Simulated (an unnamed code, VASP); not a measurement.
# Cross-check of HfSeS between VASP and the unnamed code

Wanted: the spread between two codes on one cell, functional and k mesh. The cell is taken from a series of runs on this material, whose earlier steps may have relaxed, scaled, displaced or heated it; both programs get it as it stands.

Calculated with the unnamed code; plane waves, with VASP 6.6.1 beside it; LDA.

**1. Starting point**

The cell holds 3 atoms: 1 Hf, 1 S and 1 Se. Cell: a = 3.619 Å, b = 3.538 Å, c = 30.000 Å, α = 90.0°, β = 90.0°, γ = 120.8°. Vacuum lies along c.

**2. VASP: zone-centre phonons, LDA, pair 1**

Second derivatives magnify differences that forces hide, and they need a tight electronic threshold.

Lines of VASP's logs that name or quote its potential files are left out.

INCAR

```
SYSTEM = HfSeS
PREC = Accurate
ENCUT = 500
EDIFF = 1E-08
NELM = 120
ISMEAR = 0
SIGMA = 0.02
LREAL = .FALSE.
ALGO = Normal
GGA = CA
NBANDS = 17
LASPH = .TRUE.
LORBIT = 11
LWAVE = .FALSE.
LCHARG = .FALSE.
ISIF = 2
LDIPOL = .TRUE.
IDIPOL = 3
DIPOL = 0.5 0.5 0.332
LVHAR = .TRUE.
IBRION = 8
GGA_COMPAT = .FALSE.
EFERMI = MIDGAP
NELMDL = -8
KPAR = 2
```

POSCAR

```
HfSeS
1.0
    3.6190735974      0.0000000000      0.0000000000
   -1.8095367987      3.0401833834      0.0000000000
    0.0000000000      0.0000000000     30.0000000000
Hf S Se
1 1 1
Direct
    0.9993392572      0.9986785144      0.3347444788
    0.3363787365      0.6727574730      0.3816915666
    0.6642820064      0.3285640128      0.2802306212
```

KPOINTS

```
Automatic mesh
0
Gamma
12 12 1
0 0 0
```

The projector-augmented-wave data sets are Hf_pv, S and Se (LDA family, release 64).

Launch:

```bash
$ mpirun -np 2 vasp_std
```

Numbers of over 12 decimals in the logs are rounded to 6 here.

What it wrote:

```text
[banner, memory and clock lines left out]
running    2 mpi-ranks, on    1 nodes
 distrk:  each k-point on    1 cores,    2 groups
 distr:  one band on    1 cores,    1 groups

 POSCAR found type information on POSCAR HfS Se
 POSCAR found :  3 types and       3 ions
 LDA part: xc-table for (Slater(with rela. corr.)+CA(PZ))
 , standard interpolation
 POSCAR, INCAR and KPOINTS ok, starting setup
 FFT: planning ... GRIDC
 FFT: planning ... GRID_SOFT
 FFT: planning ... GRID
 WAVECAR not read
 entering main loop
       N       E                     dE             d eps       ncg     rms          rms(c)
DAV:   1     0.110877974705E+03    0.11088E+03   -0.90039E+03  1822   0.887E+02
DAV:   2    -0.112543503444E+02   -0.12213E+03   -0.11904E+03  1976   0.167E+02
DAV:   3    -0.250367656754E+02   -0.13782E+02   -0.13732E+02  2114   0.559E+01
DAV:   4    -0.252410828529E+02   -0.20432E+00   -0.20383E+00  2123   0.838E+00
DAV:   5    -0.252462106986E+02   -0.51278E-02   -0.51243E-02  2099   0.123E+00
DAV:   6    -0.252464386850E+02   -0.22799E-03   -0.22791E-03  2180   0.262E-01
DAV:   7    -0.252464494251E+02   -0.10740E-04   -0.10738E-04  2148   0.535E-02
DAV:   8    -0.252464499777E+02   -0.55263E-06   -0.55254E-06  2188   0.119E-02    0.547E+01
DAV:   9    -0.239233973694E+02    0.13231E+01   -0.39198E+00  1719   0.928E+00    0.388E+01
DAV:  10    -0.238542931058E+02    0.69104E-01   -0.17924E+00  2065   0.759E+00    0.916E+00
DAV:  11    -0.237754547944E+02    0.78838E-01   -0.33271E-01  1870   0.348E+00    0.246E+00
DAV:  12    -0.237735698000E+02    0.18850E-02   -0.39386E-02  2076   0.112E+00    0.359E-01
DAV:  13    -0.237735856443E+02   -0.15844E-04   -0.31983E-03  2082   0.323E-01    0.162E-01
DAV:  14    -0.237736677683E+02   -0.82124E-04   -0.29055E-04  1905   0.107E-01    0.170E-01
[...]
DAV:  24    -0.237749235472E+02   -0.44864E-05   -0.91686E-08  1878   0.818E-04    0.373E-04
DAV:  25    -0.237749271494E+02   -0.36022E-05   -0.77971E-08  1756   0.670E-04    0.223E-04
DAV:  26    -0.237749289934E+02   -0.18440E-05   -0.31815E-08  1851   0.440E-04    0.329E-04
DAV:  27    -0.237749296337E+02   -0.64030E-06   -0.79037E-09  1627   0.223E-04    0.225E-04
DAV:  28    -0.237749299265E+02   -0.29278E-06   -0.17099E-09  1629   0.171E-04    0.203E-04
DAV:  29    -0.237749299697E+02   -0.43260E-07    0.32044E-10  1659   0.608E-05    0.676E-05
DAV:  30    -0.237749299960E+02   -0.26303E-07    0.35996E-10  1435   0.346E-05    0.205E-05
DAV:  31    -0.237749300026E+02   -0.65850E-08    0.43939E-10  1386   0.151E-05
   1 F= -.23774930E+02 E0= -.23774930E+02  d E =-.786935E-15
 Linear response reoptimize wavefunctions to high precision
DAV:   1    -0.237749300063E+02   -0.36471E-08    0.44249E-10  1499   0.137E-05
DAV:   2    -0.237749300063E+02   -0.39108E-10    0.45437E-10  1267   0.421E-06
 Linear response DOF=           9
 Linear response progress:
  Degree of freedom:   1/  9
       N       E                     dE             d eps       ncg     rms          rms(c)
RMM:   1    -0.216509758805E+00   -0.21651E+00    0.39797E+00  2730   0.122E+01
RMM:   2    -0.218786766204E+00   -0.22770E-02   -0.39706E-02  3887   0.128E+00    0.577E-01
RMM:   3    -0.218424770413E+00    0.36200E-03   -0.18123E-03  5253   0.199E-01    0.219E-01
RMM:   4    -0.218090086059E+00    0.33468E-03   -0.18622E-04  5433   0.714E-02    0.150E-01
RMM:   5    -0.217786181901E+00    0.30390E-03   -0.40864E-05  5359   0.374E-02    0.138E-02
RMM:   6    -0.217762824432E+00    0.23357E-04   -0.19725E-06  5829   0.112E-02    0.697E-03
RMM:   7    -0.217766829599E+00   -0.40052E-05   -0.18058E-06  5399   0.422E-03    0.569E-03
RMM:   8    -0.217764769883E+00    0.20597E-05    0.91144E-07  5797   0.141E-03    0.262E-03
RMM:   9    -0.217763989424E+00    0.78046E-06    0.23398E-06  6052   0.582E-04    0.335E-04
RMM:  10    -0.217763953367E+00    0.36057E-07    0.96478E-07  5922   0.235E-04    0.951E-05
RMM:  11    -0.217763977389E+00   -0.24021E-07    0.71971E-07  6196   0.126E-04    0.587E-05
RMM:  12    -0.217763972203E+00    0.51857E-08    0.30834E-07  6136   0.776E-05    0.181E-05
[...]
RMM:   1    -0.101661139510E+00   -0.10166E+00    0.32064E-02  6215   0.194E+00
RMM:   2    -0.102152222494E+00   -0.49108E-03   -0.33298E-03  4301   0.351E-01    0.544E-01
RMM:   3    -0.102438745767E+00   -0.28652E-03   -0.49386E-04  4276   0.115E-01    0.315E-01
RMM:   4    -0.103034886517E+00   -0.59614E-03   -0.40552E-04  4354   0.969E-02    0.266E-02
RMM:   5    -0.102853284471E+00    0.18160E-03   -0.28026E-05  4449   0.274E-02    0.135E-02
RMM:   6    -0.102825788695E+00    0.27496E-04   -0.27540E-06  4646   0.834E-03    0.620E-03
RMM:   7    -0.102859702377E+00   -0.33914E-04   -0.11340E-06  4264   0.501E-03    0.240E-03
RMM:   8    -0.102850476693E+00    0.92257E-05   -0.49113E-08  4520   0.135E-03    0.164E-03
RMM:   9    -0.102850469630E+00    0.70629E-08   -0.29795E-08  4663   0.330E-04    0.158E-03
 first order change of Fermi-energy  -0.28072E-03
 force on displaced ion       2 direction 1 :  -5.414   0.010  -0.000
 Linear response progress:
  Degree of freedom:   5/  9
       N       E                     dE             d eps       ncg     rms          rms(c)
RMM:   1    -0.100714663554E+00   -0.10071E+00    0.30496E-02  3606   0.194E+00
[...]
RMM:  10    -0.136074687155E+00   -0.41688E-04   -0.14257E-06  2644   0.309E-03    0.160E-03
RMM:  11    -0.136073274687E+00    0.14125E-05   -0.45689E-08  2723   0.668E-04    0.675E-04
RMM:  12    -0.136081787460E+00   -0.85128E-05   -0.29704E-07  2745   0.118E-03    0.210E-04
RMM:  13    -0.136082850948E+00   -0.10635E-05    0.71562E-09  2838   0.571E-04    0.228E-04
RMM:  14    -0.136082352057E+00    0.49889E-06    0.49087E-08  2863   0.610E-04    0.104E-04
[...]
RMM:  19    -0.136079087664E+00    0.14036E-06    0.73281E-08  2668   0.510E-05    0.701E-06
RMM:  20    -0.136079075873E+00    0.11791E-07    0.25546E-08  2558   0.359E-05    0.169E-06
RMM:  21    -0.136079119602E+00   -0.43729E-07    0.21867E-08  2527   0.347E-05    0.959E-07
RMM:  22    -0.136079139609E+00   -0.20007E-07    0.28152E-08  2245   0.306E-05    0.183E-06
RMM:  23    -0.136079217612E+00   -0.78004E-07    0.32780E-08  2438   0.316E-05    0.366E-07
RMM:  24    -0.136079236959E+00   -0.19347E-07    0.32972E-08  2017   0.299E-05    0.449E-07
RMM:  25    -0.136079254893E+00   -0.17934E-07    0.33130E-08  2176   0.303E-05    0.215E-07
RMM:  26    -0.136079254930E+00   -0.36931E-10    0.33227E-08  1883   0.298E-05    0.104E-07
 first order change of Fermi-energy  -0.11876E+01
 force on displaced ion       2 direction 3 :   0.000  -0.280  -9.975
 Linear response progress:
  Degree of freedom:   7/  9
       N       E                     dE             d eps       ncg     rms          rms(c)
RMM:   1    -0.766386499669E-01   -0.76639E-01    0.61791E-02  6212   0.139E+00
RMM:   2    -0.784598060325E-01   -0.18212E-02   -0.22757E-03  4502   0.245E-01    0.359E-01
RMM:   3    -0.786384032828E-01   -0.17860E-03   -0.37902E-04  4377   0.874E-02    0.229E-01
RMM:   4    -0.791030620342E-01   -0.46466E-03   -0.22726E-04  4335   0.753E-02    0.290E-02
RMM:   5    -0.789692571221E-01    0.13380E-03   -0.19057E-05  4300   0.218E-02    0.173E-02
RMM:   6    -0.789577743778E-01    0.11483E-04   -0.21709E-06  4707   0.659E-03    0.862E-03
RMM:   7    -0.789746426292E-01   -0.16868E-04   -0.41863E-07  4301   0.333E-03    0.336E-03
RMM:   8    -0.789720323350E-01    0.26103E-05   -0.44105E-08  4663   0.863E-04    0.244E-03
RMM:   9    -0.789717652684E-01    0.26707E-06   -0.52391E-09  4569   0.284E-04    0.770E-04
RMM:  10    -0.789707097890E-01    0.10555E-05   -0.11214E-08  4275   0.366E-04    0.214E-04
RMM:  11    -0.789706245787E-01    0.85210E-07   -0.32275E-08  4654   0.970E-05    0.255E-05
RMM:  12    -0.789706485150E-01   -0.23936E-07    0.29189E-09  4903   0.425E-05    0.214E-05
RMM:  13    -0.789706742474E-01   -0.25732E-07   -0.72651E-09  4770   0.234E-05    0.530E-06
RMM:  14    -0.789706808774E-01   -0.66300E-08   -0.27261E-09  4335   0.167E-05    0.466E-06
 first order change of Fermi-energy  -0.42027E-03
 force on displaced ion       3 direction 1 :  -3.682  -0.004   0.000
 Linear response progress:
  Degree of freedom:   8/  9
       N       E                     dE             d eps       ncg     rms          rms(c)
RMM:   1    -0.759888989125E-01   -0.75989E-01    0.59180E-02  3577   0.139E+00
RMM:   2    -0.777771911571E-01   -0.17883E-02   -0.23668E-03  2608   0.245E-01    0.360E-01
RMM:   3    -0.779497377467E-01   -0.17255E-03   -0.38023E-04  2542   0.865E-02    0.230E-01
RMM:   4    -0.784063833061E-01   -0.45665E-03   -0.21527E-04  2509   0.743E-02    0.293E-02
RMM:   5    -0.782787279156E-01    0.12766E-03   -0.17050E-05  2503   0.210E-02    0.168E-02
RMM:   6    -0.782665812693E-01    0.12147E-04   -0.19412E-06  2722   0.647E-03    0.849E-03
RMM:   7    -0.782834112102E-01   -0.16830E-04   -0.38337E-07  2499   0.322E-03    0.316E-03
RMM:   8    -0.782799473725E-01    0.34638E-05   -0.54910E-09  2688   0.907E-04    0.168E-03
RMM:   9    -0.782797145441E-01    0.23283E-06   -0.70819E-08  2653   0.320E-04    0.224E-04
RMM:  10    -0.782800938885E-01   -0.37934E-06   -0.40215E-08  2634   0.163E-04    0.196E-04
RMM:  11    -0.782799431658E-01    0.15072E-06   -0.25001E-08  2785   0.870E-05    0.861E-05
RMM:  12    -0.782799484804E-01   -0.53146E-08   -0.97634E-08  2637   0.500E-05    0.338E-05
 first order change of Fermi-energy   0.34932E-02
 force on displaced ion       3 direction 2 :   0.000  -3.774  -0.403
 Linear response progress:
  Degree of freedom:   9/  9
       N       E                     dE             d eps       ncg     rms          rms(c)
RMM:   1    -0.141431443397E+00   -0.14143E+00   -0.31305E-02  3775   0.179E+00
RMM:   2    -0.116607831394E+00    0.24824E-01   -0.92691E-03  2640   0.527E-01    0.604E-01
RMM:   3    -0.114528861323E+00    0.20790E-02   -0.57787E-03  2423   0.273E-01    0.377E-01
RMM:   4    -0.114422291469E+00    0.10657E-03   -0.55160E-04  2289   0.109E-01    0.161E-01
RMM:   5    -0.114576965556E+00   -0.15467E-03   -0.11316E-04  2730   0.437E-02    0.384E-02
RMM:   6    -0.114673921778E+00   -0.96956E-04   -0.15350E-05  2535   0.160E-02    0.130E-02
RMM:   7    -0.114726567735E+00   -0.52646E-04   -0.22282E-06  2645   0.710E-03    0.449E-03
RMM:   8    -0.114785635894E+00   -0.59068E-04   -0.23359E-06  2418   0.537E-03    0.132E-03
RMM:   9    -0.114807111045E+00   -0.21475E-04   -0.43325E-07  2566   0.204E-03    0.979E-04
RMM:  10    -0.114843010524E+00   -0.35899E-04   -0.11175E-06  2599   0.294E-03    0.106E-03
RMM:  11    -0.114844212597E+00   -0.12021E-05   -0.59566E-08  2636   0.847E-04    0.423E-04
RMM:  12    -0.114861736909E+00   -0.17524E-04   -0.31293E-07  2682   0.150E-03    0.439E-04
RMM:  13    -0.114863816625E+00   -0.20797E-05   -0.19124E-07  2824   0.987E-04    0.352E-04
RMM:  14    -0.114863328241E+00    0.48838E-06    0.50078E-08  2714   0.202E-04    0.211E-04
RMM:  15    -0.114862217028E+00    0.11112E-05   -0.13350E-07  2909   0.593E-04    0.104E-04
RMM:  16    -0.114861384980E+00    0.83205E-06    0.10929E-07  2762   0.134E-04    0.382E-05
RMM:  17    -0.114860274863E+00    0.11101E-05    0.66432E-08  2871   0.145E-04    0.569E-05
RMM:  18    -0.114859861510E+00    0.41335E-06    0.10177E-07  2788   0.594E-05    0.248E-05
RMM:  19    -0.114859593112E+00    0.26840E-06    0.25416E-08  2757   0.550E-05    0.159E-05
RMM:  20    -0.114859504641E+00    0.88471E-07    0.42342E-08  2639   0.390E-05    0.297E-06
RMM:  21    -0.114859499023E+00    0.56184E-08    0.27863E-08  2634   0.260E-05    0.296E-06
 first order change of Fermi-energy  -0.85260E+00
 force on displaced ion       3 direction 3 :   0.000  -0.431 -10.296
 Linear response finished
```

From OUTCAR (step 2):

```text
ion  position               nearest neighbor table
   1  0.999  0.999  0.335-   2 2.49   2 2.50   2 2.50   3 2.61   3 2.64   3 2.64
   2  0.336  0.673  0.382-   1 2.49   1 2.50   1 2.50
   3  0.664  0.329  0.280-   1 2.61   1 2.64   1 2.64

  LATTYP: Found a base centered orthorhombic cell.
 ALAT       =     3.6190735974
 B/A-ratio  =     1.6800892834
 C/A-ratio  =     8.2894141809

 Subroutine GETGRP returns: Found  2 space group operations
 (whereof  2 operations were pure point group operations)

The static configuration has the point symmetry C_1h.

 Found     43 irreducible k-points:

   k-points           NKPTS =     43   k-points in BZ     NKDIM =     43   number of bands    NBANDS=     17

   dimension x,y,z NGX =    28 NGY =   28 NGZ =  224
   dimension x,y,z NGXF=    56 NGYF=   56 NGZF=  448

   ENCUT  =  500.0 eV  36.75 Ry    6.06 a.u.   6.60  6.45 54.70*2*pi/ulx,y,z

   NELECT =      22.0000    total number of electrons

 k-points in reciprocal lattice and weights: Automatic mesh
   0.00000000  0.00000000  0.00000000       0.007
   0.08333333  0.00000000  0.00000000       0.028
   0.16666667  0.00000000  0.00000000       0.028
   0.25000000  0.00000000  0.00000000       0.028
   0.33333333  0.00000000  0.00000000       0.028
   0.41666667 -0.00000000  0.00000000       0.028
   0.50000000  0.00000000  0.00000000       0.014
   0.00000000  0.08333333  0.00000000       0.014
   0.08333333  0.08333333  0.00000000       0.028
[...]
0.16666667  0.41666667  0.00000000       0.014
   0.00000000  0.50000000  0.00000000       0.007

 dipolmoment           0.000000      0.000000     -0.002624 electrons x Angstroem

 average (electrostatic) potential at core
       1 -46.6573       2 -95.3545       3 -67.3872

  Total        0.3333347      1.7150615     -0.0579625      0.0000000      0.0023642      0.0000000
  in kB        1.6179782      8.3247623     -0.2813450      0.0000000      0.0114758      0.0000000
  external PRESSURE =       3.2204652 kB  Pullay stress =       0.0000000 kB

  energy-cutoff  :      500.00
  volume of cell :      330.08
      direct lattice vectors                 reciprocal lattice vectors
     3.619073597  0.000000000  0.000000000     0.276313806  0.164463763  0.000000000
    -1.809536799  3.040183383  0.000000000     0.000000000  0.328927526  0.000000000
     0.000000000  0.000000000 30.000000000     0.000000000  0.000000000  0.033333333

 POSITION                                       TOTAL-FORCE (eV/Angst)
 -----------------------------------------------------------------------------------
      1.80954      3.03617     10.04233         0.000000      0.000907      0.021919
      0.00000      2.04531     11.45075        -0.000000      0.000273     -0.026011
      1.80954      0.99889      8.40692         0.000000     -0.001180      0.004092
 -----------------------------------------------------------------------------------
    total drift:                                0.000000      0.000265     -0.000066

 Eigenvectors and eigenvalues of the dynamical matrix
 ----------------------------------------------------

   1 f  =    9.468679 THz    59.493464 2PiTHz  315.841131 cm-1    39.159292 meV
             X         Y         Z           dx          dy          dz
      1.809537  3.036166 10.042334     0.000000    0.020705    0.405469
      0.000000  2.045306 11.450747    -0.000000   -0.052379   -0.910428
      1.809537  0.998895  8.406919     0.000000    0.002022    0.059501

   2 f  =    6.926891 THz    43.522940 2PiTHz  231.056215 cm-1    28.647307 meV
             X         Y         Z           dx          dy          dz
      1.809537  3.036166 10.042334     0.000000   -0.167836    0.053511
      0.000000  2.045306 11.450747    -0.000000    0.923292   -0.036473
      1.809537  0.998895  8.406919     0.000000   -0.336991   -0.040089

   3 f  =    6.902367 THz    43.368852 2PiTHz  230.238185 cm-1    28.545884 meV
             X         Y         Z           dx          dy          dz
      1.809537  3.036166 10.042334     0.179067   -0.000000    0.000000
      0.000000  2.045306 11.450747    -0.927632   -0.000000    0.000000
      1.809537  0.998895  8.406919     0.327770   -0.000000   -0.000000

   4 f  =    6.862720 THz    43.119741 2PiTHz  228.915697 cm-1    28.381916 meV
             X         Y         Z           dx          dy          dz
      1.809537  3.036166 10.042334    -0.000000    0.040093    0.536448
      0.000000  2.045306 11.450747     0.000000   -0.059848    0.189701
      1.809537  0.998895  8.406919    -0.000000   -0.021872   -0.818883

   5 f  =    3.185854 THz    20.017308 2PiTHz  106.268636 cm-1    13.175626 meV
             X         Y         Z           dx          dy          dz
      1.809537  3.036166 10.042334    -0.595634    0.000000   -0.000000
      0.000000  2.045306 11.450747     0.162943   -0.000000    0.000000
      1.809537  0.998895  8.406919     0.786555   -0.000000    0.000000

   6 f  =    3.182494 THz    19.996200 2PiTHz  106.156577 cm-1    13.161732 meV
             X         Y         Z           dx          dy          dz
      1.809537  3.036166 10.042334    -0.000000   -0.594262    0.054010
      0.000000  2.045306 11.450747     0.000000    0.173475    0.000522
      1.809537  0.998895  8.406919     0.000000    0.783009   -0.027185

   7 f/i=    0.003716 THz     0.023350 2PiTHz    0.123959 cm-1     0.015369 meV
             X         Y         Z           dx          dy          dz
      1.809537  3.036166 10.042334     0.000000   -0.785136   -0.000656
      0.000000  2.045306 11.450747     0.000000   -0.333249   -0.000174
      1.809537  0.998895  8.406919     0.000000   -0.522021   -0.000613

   8 f/i=    0.022762 THz     0.143017 2PiTHz    0.759253 cm-1     0.094135 meV
             X         Y         Z           dx          dy          dz
      1.809537  3.036166 10.042334     0.783042    0.000000    0.000000
      0.000000  2.045306 11.450747     0.336077    0.000000    0.000000
      1.809537  0.998895  8.406919     0.523352    0.000000    0.000000

   9 f/i=    0.599201 THz     3.764889 2PiTHz   19.987186 cm-1     2.478094 meV
             X         Y         Z           dx          dy          dz
      1.809537  3.036166 10.042334     0.000000   -0.014478   -0.736232
      0.000000  2.045306 11.450747     0.000000    0.007676   -0.365793
      1.809537  0.998895  8.406919     0.000000    0.018591   -0.568809

 ELASTIC MODULI CONTR FROM IONIC RELAXATION (kBar)
 Direction    XX          YY          ZZ          XY          YZ          ZX
 --------------------------------------------------------------------------------
 XX        -100.7156    -53.8730   -148.4846      0.0000     58.3650     -0.0000
 YY         -53.8730   -108.9680   -151.8039     -0.0000    -71.8119     -0.0000
 ZZ        -148.4846   -151.8039   -286.9012      0.0000     -6.8659     -0.0000
 XY           0.0000     -0.0000      0.0000    -23.2275     -0.0000     59.6484
 YZ          58.3650    -71.8119     -6.8659     -0.0000   -174.7254      0.0000
 ZX          -0.0000     -0.0000     -0.0000     59.6484      0.0000   -154.6154
 --------------------------------------------------------------------------------

 vacuum level on the upper side and lower side of the slab         1.924         1.967
```

The gap is read on the k-mesh alone, so it is an upper bound where the band edges lie off the mesh. Energies printed during the response cycles are not total energies of the cell. Harder data sets than Hf_pv exist (the GW ones), and pressures, volumes and forces can shift noticeably with them.

**Rerun: the dipole correction in a response run**

The input of VASP's phonon run in step 2 combines linear response (IBRION = 8) with the dipole correction (LDIPOL). VASP doesn't warn of that, but in this version the combination can spoil the modes that move atoms along the normal. The modes show it: a free slab can be moved in any direction at no cost, so three of them must be zero, yet only two lie within 10 cm⁻¹ of zero.

The rerun leaves the dipole correction out. Changes to INCAR:

```diff
-LDIPOL = .TRUE.
-IDIPOL = 3
-DIPOL = 0.5 0.5 0.332
-LVHAR = .TRUE.
-KPAR = 2
+KPAR = 8
```

KPAR shares the k points among the ranks. The runs of the test:

| run | LDIPOL |
| --- | --- |
| first run | on |
| rerun | off |
| finite displacements | on |

The modes in cm⁻¹, with imaginary ones negative and each column sorted, so that a row need not be the same vibration throughout:

| no. | first run | rerun | finite displacements |
| --- | --- | --- | --- |
| 1 | -20.0 | -0.2 | -0.1 |
| 2 | -0.8 | -0.1 | -0.1 |
| 3 | -0.1 | 0.0 | 0.0 |
| 4 | 106.2 | 106.1 | 106.3 |
| 5 | 106.3 | 106.3 | 106.4 |
| 6 | 228.9 | 228.6 | 228.7 |
| 7 | 230.2 | 231.5 | 231.6 |
| 8 | 231.1 | 232.1 | 232.1 |
| 9 | 315.8 | 322.8 | 323.1 |

Finite displacements (IBRION = 6) are an independent check, and do work with the dipole correction. Row by row, the rerun and that check differ by at most 0.4 cm⁻¹. Differences are taken before rounding. The first run was on 2 MPI ranks of Intel Xeon Platinum 8488C (Sapphire Rapids), shared host. The new runs used another build of VASP 6.6.1, on 8 MPI ranks of AMD EPYC (Zen 5) in a virtual machine, shared host.

Row by row, the first run and the rerun differ most at no. 1 (-20.0 against -0.2 cm⁻¹) and no. 9 (315.8 against 322.8 cm⁻¹). These values supersede the first ones. Other numbers and conclusions above still rest on the first settings, and may be off too.

(Continued in part 2 of 2.)

[Lines on the potential files, build, host, timing and source positions are cut from VASP's logs without a mark.]

[Logs are printed without paths, hosts, clocks, repeated set-up lines and the standing remarks that a program may print on its own settings, such as how far it seeks lower states.]

[Hosts, paths, dates, database ids (printed as entryN), source tags and the programs' standing remarks are cut or masked in the printed files.]

[VASP runs that did not converge can be left out without a line of their own.]
